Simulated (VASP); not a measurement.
# Sb in VASP: further runs, part 2 of 2

VASP 6.6.1.

**4. Relaxation of cell and atoms, PBE**

This run uses another cell than the first one.

Input file INCAR:

```
SYSTEM = Sb
  PREC = Accurate
  ENCUT = 600
  EDIFF = 1E-6
  ISMEAR = -1
  SIGMA = 0.02
  LREAL = .False.
  LASPH = .True.
  NELM = 60
  ALGO = Normal
  ISIF = 3
  LWAVE = .False.
  LCHARG = .False.
  LDIPOL = .True.
  IDIPOL = 3
  DIPOL = 0.5 0.5 0.545
  GGA = PE
  IBRION = 2
  NSW = 80
  EDIFFG = -0.005
```

Input file KPOINTS:

```
Automatic mesh
0
Gamma
  6 6 1
  0 0 0
```

Input file POSCAR:

```
Sb
1.0
    4.0273721000      0.0000000000      0.0000000000
   -2.0136860500      3.4878065491      0.0000000000
    0.0000000000      0.0000000000     17.0000000000
Sb
2
Direct
    0.3333333333      0.6666666667      0.5000000000
    0.6666666667      0.3333333333      0.5898602294
```

Potentials or basis: VASP PAW PBE potentials, release 64 (Sb).

Launch:

```console
> cat potpaw_PBE.64/Sb/POTCAR > POTCAR
> mpirun -np 1 vasp_std > vasp.out
```

OUTCAR:

```text
SYSTEM = Sb
   PREC = Accurate
   ENCUT = 600
   EDIFF = 1E-6
   ISMEAR = -1
   LREAL = .False.
   LASPH = .True.
   NELM = 60
   ISIF = 3
   GGA = PE
   IBRION = 2
   NSW = 80
   EDIFFG = -0.005

 ion  position               nearest neighbor table
   1  0.333  0.667  0.500-   2 2.78   2 2.78   2 2.78
   2  0.667  0.333  0.590-   1 2.78   1 2.78   1 2.78

  LATTYP: Found a hexagonal cell.
 ALAT       =     4.0273721000
 C/A-ratio  =     4.2211148059

  Lattice vectors:

 A1 = (   4.0273721000,   0.0000000000,   0.0000000000)
 A2 = (  -2.0136860500,   3.4878065491,   0.0000000000)
 A3 = (   0.0000000000,   0.0000000000,  17.0000000000)

Analysis of symmetry for initial positions (statically):
=====================================================================
 Subroutine PRICEL returns:
 Original cell was already a primitive cell.

 Routine SETGRP: Setting up the symmetry group for a
 hexagonal supercell.

 Subroutine GETGRP returns: Found 12 space group operations
 (whereof  6 operations were pure point group operations)
 out of a pool of 24 trial point group operations.

The static configuration has the point symmetry C_3v.
[... 262 lines left out ...]

------------------------ aborting loop because EDIFF is reached ----------------------------------------
[... 69 lines left out ...]
 number of electron      10.0000000 magnetization

 dipolmoment          -0.000000     -0.000000      0.000004 electrons x Angstroem

 Free energy of the ion-electron system (eV)
  ---------------------------------------------------
  ext. energy  EPLUGINS =         0.00000000
  ---------------------------------------------------
  free energy    TOTEN  =        -8.08816476 eV

  energy without entropy =       -8.08816476  energy(sigma->0) =       -8.08816476

 E-fermi :  -1.7279     XC(G=0):  -3.0514

 val. band max:       -2.1814962535   @ k =   0.0000   0.0000   0.0000
 cond. band min:      -0.8719866405   @ k =   0.3333   0.0000   0.0000
 fundamental gap:      1.3095096130
 Fermi energy:        -1.7278568263

 k-point     1 :       0.0000    0.0000    0.0000
  band No.  band energies     occupation
      1     -13.3957      2.00000
      2      -8.4297      2.00000
      3      -2.7206      2.00000
      4      -2.1815      2.00000
      5      -2.1815      2.00000
      6      -0.6404      0.00000
      7       0.6114      0.00000
      8       0.6114      0.00000
      9       2.1931      0.00000
[... 61 lines left out ...]
 k-point     7 :       0.3333    0.3333    0.0000
  band No.  band energies     occupation
      1     -10.6242      2.00000
      2     -10.6242      2.00000
      3      -5.6465      2.00000
      4      -3.9212      2.00000
      5      -3.9212      2.00000
      6      -0.6208      0.00000
      7       1.4262      0.00000
      8       1.4262      0.00000
      9       4.4447      0.00000

------------------------ aborting loop because EDIFF is reached ----------------------------------------

 vacuum level on the upper side and lower side of the slab       (xc-potential included)        -0.007        -0.007

  FORCE on cell =-STRESS in cart. coord.  units (eV):
  Direction    XX          YY          ZZ          XY          YZ          ZX
  --------------------------------------------------------------------------------------
  -------------------------------------------------------------------------------------
  Total        0.0013382      0.0013382      0.0038476      0.0000000      0.0000000      0.0000000
  in kB        0.0083350      0.0083350      0.0239654      0.0000000      0.0000000      0.0000000
  external PRESSURE =       0.0135451 kB  Pullay stress =       0.0000000 kB
[... 17 lines left out ...]
  FREE ENERGIE OF THE ION-ELECTRON SYSTEM (eV)
  ---------------------------------------------------
  free  energy   TOTEN  =        -8.0881647624 eV

  energy  without entropy=       -8.0881647623  energy(sigma->0) =       -8.08816476

 reached required accuracy - stopping structural energy minimisation

 vacuum level on the upper side and lower side of the slab         2.675         2.675
```

It took 4.8 min on 1 thread of Intel Xeon 8259CL, shared host; peak memory 0.39 GiB.

Results:

```
Free energy                           : -8.0882 eV
Relaxed cell                          : a = 4.129 Å, b = 4.129 Å, c = 17.423 Å, α = 90.00°, β = 90.00°, γ = 120.00°
Space group after relaxing (to 0.1 Å) : P-3m1 (No. 164)
Energy gained by relaxing             : 66.5 meV/atom
Ionic steps                           : 10
Band gap on the k mesh                : 1.31 eV (least direct gap 1.54 eV)
```

Forces on the atoms (eV/Å):
```
Sb   0.000  0.000 -0.003
Sb   0.000  0.000  0.003
```

The path:
```
step  energy change (eV)  largest force (eV/Å)  pressure (GPa)  volume (Å³)
   1              0.0000                1.5292            1.51       238.79
   2              0.0078                1.3044           -1.10       279.94
   3             -0.1330                0.0421           -0.03       257.59
   4             -0.1330                0.0129            0.00       257.16
   5             -0.1330                0.0131            0.02       256.78
   6             -0.1330                0.0182            0.02       256.88
   7             -0.1330                0.0223            0.02       256.95
   8             -0.1331                0.0117            0.01       257.10
   9             -0.1331                0.0088            0.01       257.14
  10             -0.1331                0.0028            0.00       257.22
```

Final structure:
```yaml
crystal:
  lattice:
    - [4.12884, 0.00000, 0.00000]
    - [-2.06442, 3.57568, 0.00000]
    - [0.00000, 0.00000, 17.42306]
  atoms:
    - { symbol: Sb, position: [0.33333, 0.66667, 0.49791] }
    - { symbol: Sb, position: [0.66667, 0.33333, 0.59195] }
```

Caveat: spin-orbit coupling is left out, which moves the levels of the heavy elements.

**5. Single point, PBE**

This run uses another cell than the first one.

Input file INCAR:

```
SYSTEM = Sb
PREC = Accurate
ENCUT = 520
EDIFF = 1E-6
ISMEAR = -1
SIGMA = 0.02
LREAL = .False.
LASPH = .True.
NELM = 100
ALGO = Normal
ISIF = 2
LWAVE = .False.
LCHARG = .False.
LDIPOL = .True.
IDIPOL = 3
DIPOL = 0.5 0.5 0.345
GGA = PE
NBANDS = 12
```

Input file KPOINTS:

```
Automatic mesh
0
Gamma
  12 12 1
  0 0 0
```

Input file POSCAR:

```
Sb
1.0
    4.1051830053      0.0000000000      0.0000000000
   -2.0525915027      3.5551927698      0.0000000000
    0.0000000000      0.0000000000     26.8552477996
Sb
2
Direct
    0.3333333333      0.6666666667      0.3149797942
    0.6666666667      0.3333333333      0.3749272228
```

Potentials or basis: VASP PAW PBE potentials, release 64 (Sb).

Launch:

```console
> cat potpaw_PBE.64/Sb/POTCAR > POTCAR
> mpirun -np 1 vasp_std > vasp.out
```

OUTCAR:

```text
SYSTEM = Sb
   PREC = Accurate
   ENCUT = 520
   EDIFF = 1E-6
   ISMEAR = -1
   LREAL = .False.
   LASPH = .True.
   NELM = 100
   ISIF = 2
   GGA = PE

 ion  position               nearest neighbor table
   1  0.333  0.667  0.315-   2 2.87   2 2.87   2 2.87
   2  0.667  0.333  0.375-   1 2.87   1 2.87   1 2.87

  LATTYP: Found a hexagonal cell.
 ALAT       =     4.1051830053
 C/A-ratio  =     6.5417906498

  Lattice vectors:

 A1 = (   4.1051830053,   0.0000000000,   0.0000000000)
[... 472 lines left out ...]

  FORCE on cell =-STRESS in cart. coord.  units (eV):
  Direction    XX          YY          ZZ          XY          YZ          ZX
  --------------------------------------------------------------------------------------
  -------------------------------------------------------------------------------------
  Total        0.3991425      0.3991425      0.5898920     -0.0000000      0.0000000      0.0000000
  in kB        1.6316001      1.6316001      2.4113390     -0.0000000      0.0000000      0.0000000
  external PRESSURE =       1.8915130 kB  Pullay stress =       0.0000000 kB

 VOLUME and BASIS-vectors are now :
 -----------------------------------------------------------------------------
  energy-cutoff  :      520.00
  volume of cell :      391.94
      direct lattice vectors                 reciprocal lattice vectors
     4.105183005  0.000000000  0.000000000     0.243594500  0.140639350  0.000000000
    -2.052591503  3.555192770  0.000000000     0.000000000  0.281278700  0.000000000
     0.000000000  0.000000000 26.855247800     0.000000000  0.000000000  0.037236670

 POSITION                                       TOTAL-FORCE (eV/Angst)
 -----------------------------------------------------------------------------------
     -0.00000      2.37013      8.45886         0.000000     -0.000000     -0.367761
      2.05259      1.18506     10.06876        -0.000000      0.000000      0.367761
 -----------------------------------------------------------------------------------
    total drift:                               -0.000000      0.000000     -0.000001

  FREE ENERGIE OF THE ION-ELECTRON SYSTEM (eV)
  ---------------------------------------------------
  free  energy   TOTEN  =        -8.0991912669 eV

  energy  without entropy=       -8.0991912669  energy(sigma->0) =       -8.09919127

 vacuum level on the upper side and lower side of the slab         1.759         1.759
```

Wall time 3.2 min (1 thread of Intel Xeon 8259CL, shared host); peak memory 0.5 GiB.

Results:

```yaml
Free_energy: -8.0992 eV
Largest_force: 0.368 eV/Å
Band_gap_on_the_k_mesh: 1.36 eV (least direct gap 1.60 eV)
```

Forces on the atoms (eV/Å):
```
Sb   0.000  0.000 -0.368
Sb   0.000  0.000  0.368
```

Caveat: spin-orbit coupling is left out, which moves the levels of the heavy elements.

**6. Single point, LDA**

This run uses another cell than the first one.

Input file INCAR:

```
ALGO     = Normal         # electronic algorithm
DIPOL    = 0.5 0.5 0.345
EDIFF    = 1E-6           # SCF threshold, eV
ENCUT    = 520            # plane-wave cutoff, eV
GGA      = CA             # functional
IDIPOL   = 3            
ISIF     = 2              # what is computed and relaxed
ISMEAR   = 0              # smearing method
LASPH    = True           # aspherical terms in the spheres
LCHARG   = True           # write CHGCAR
LDIPOL   = True         
LELF     = True           # ELF
LREAL    = False          # projectors in reciprocal space
LVACPOTAV= True         
LVHAR    = True         
LWAVE    = False          # write WAVECAR
NBANDS   = 12             # bands
NELM     = 80             # most SCF steps
PREC     = Accurate       # precision mode
SIGMA    = 0.01           # smearing width, eV
```

Input file KPOINTS:

```
k-points
0
Gamma
  12 12 1
```

POSCAR is that of step 5.

Potentials or basis: VASP PAW LDA potentials, release 64 (Sb).

Launch:

```console
> cat potpaw_LDA.64/Sb/POTCAR > POTCAR
> mpirun -np 1 vasp_std > vasp.out
```

It took 3.6 min on 1 thread of Intel Xeon 8259CL, shared host; peak memory 0.38 GiB.

The run converged. Its results:

| Property | Result |
| --- | --- |
| Free energy | -9.1088 eV |
| Largest force | 0.060 eV/Å |
| Band gap on the k mesh | 1.31 eV (least direct gap 1.51 eV) |
| Ionisation potential of the upper face | 5.20 eV |

Forces in eV/Å, atoms in the order of the input:
```
Sb   0.000  0.000  0.060
Sb   0.000  0.000 -0.060
```

Levels at points of the mesh, in eV from the valence-band top:
```csv
k point,band 1,band 2,band 3,band 4,band 5,band 6,band 7,band 8,band 9,band 10
"(0.00, 0.00, 0.00)",-11.36,-6.21,-0.46,0.00,0.00,1.51,2.85,2.85,4.58,4.91
"(0.50, 0.00, 0.00)",-9.42,-7.80,-2.88,-1.57,-1.36,1.62,2.57,3.68,5.16,6.97
```

Caveat: spin-orbit coupling is left out, which moves the levels of the heavy elements.

**7. Summary**

```tsv
task	level	potentials or basis	cell	k mesh	cutoff (eV)	smearing	gap on the mesh (eV)	largest force (eV/Å)
single point	PBE	VASP PAW PBE potentials, release 64 (Sb)	a = 4.129, b = 4.129, c = 26.855 Å, angles 90.0, 90.0, 120.0°, 2 atoms, atomic positions A	6 × 6 × 1	520	fermi-dirac 0.02 eV	1.34	0.09
single point	r2SCAN	VASP PAW PBE potentials, release 64 (Sb)	a = 4.105, b = 4.105, c = 26.855 Å, angles 90.0, 90.0, 120.0°, 2 atoms, atomic positions B	6 × 6 × 1	520	fermi-dirac 0.02 eV	1.62	0.11
relaxation of cell and atoms	PBE	VASP PAW PBE potentials, release 64 (Sb)	relaxed from a = 4.027, b = 4.027, c = 17.000 Å, angles 90.0, 90.0, 120.0°, 2 atoms, atomic positions C	6 × 6 × 1	600	fermi-dirac 0.02 eV	1.31	-
single point	PBE	VASP PAW PBE potentials, release 64 (Sb)	a = 4.105, b = 4.105, c = 26.855 Å, angles 90.0, 90.0, 120.0°, 2 atoms, atomic positions B	12 × 12 × 1	520	fermi-dirac 0.02 eV	1.36	0.37
single point	LDA	VASP PAW LDA potentials, release 64 (Sb)	a = 4.105, b = 4.105, c = 26.855 Å, angles 90.0, 90.0, 120.0°, 2 atoms, atomic positions B	12 × 12 × 1	520	gaussian 0.01 eV	1.31	0.06
```

Alike in all rows: no spin polarisation.

Caveats: spin-orbit coupling is left out, which moves the levels of the heavy elements; the PAW data sets were made with another functional, which shifts forces and pressure a little (at least some runs).

Total energies depend on the potentials used, so only differences within one code and one set of settings carry meaning.

Refining the calculation:

There is a fault in the input of one of the VASP runs behind these results (Sb, PBE, 6×6×1 mesh). ISIF = 3 relaxes the whole cell, including the vector across the vacuum. That length has no physical value to relax to, so the relaxed volume means nothing, and if the vacuum shrinks the periodic images begin to interact. Only the in-plane vectors should relax.

So the calculation was run again with this line in the INCAR, all else as before:

```
LATTICE_CONSTRAINTS = .TRUE. .TRUE. .FALSE.
```

|  | first run | second run |
| --- | --- | --- |
| length of the vector across the vacuum (Å) | 17.423 | 17.000 |
| relaxed length of the first cell vector (Å) | 4.129 | 4.129 |
| relaxed length of the second cell vector (Å) | 4.129 | 4.129 |
| gap on the k mesh (eV) | 1.31 | 1.31 |

The first run's third vector and volume are artefacts of the relaxation. The in-plane vectors agree to 0.002 Å, so those stand.

Both runs used VASP 6.6.1, the later one in a build with local bug fixes that don't change this comparison. The second took 82 s on one core of an Intel Xeon 6975P-C, on a shared host.
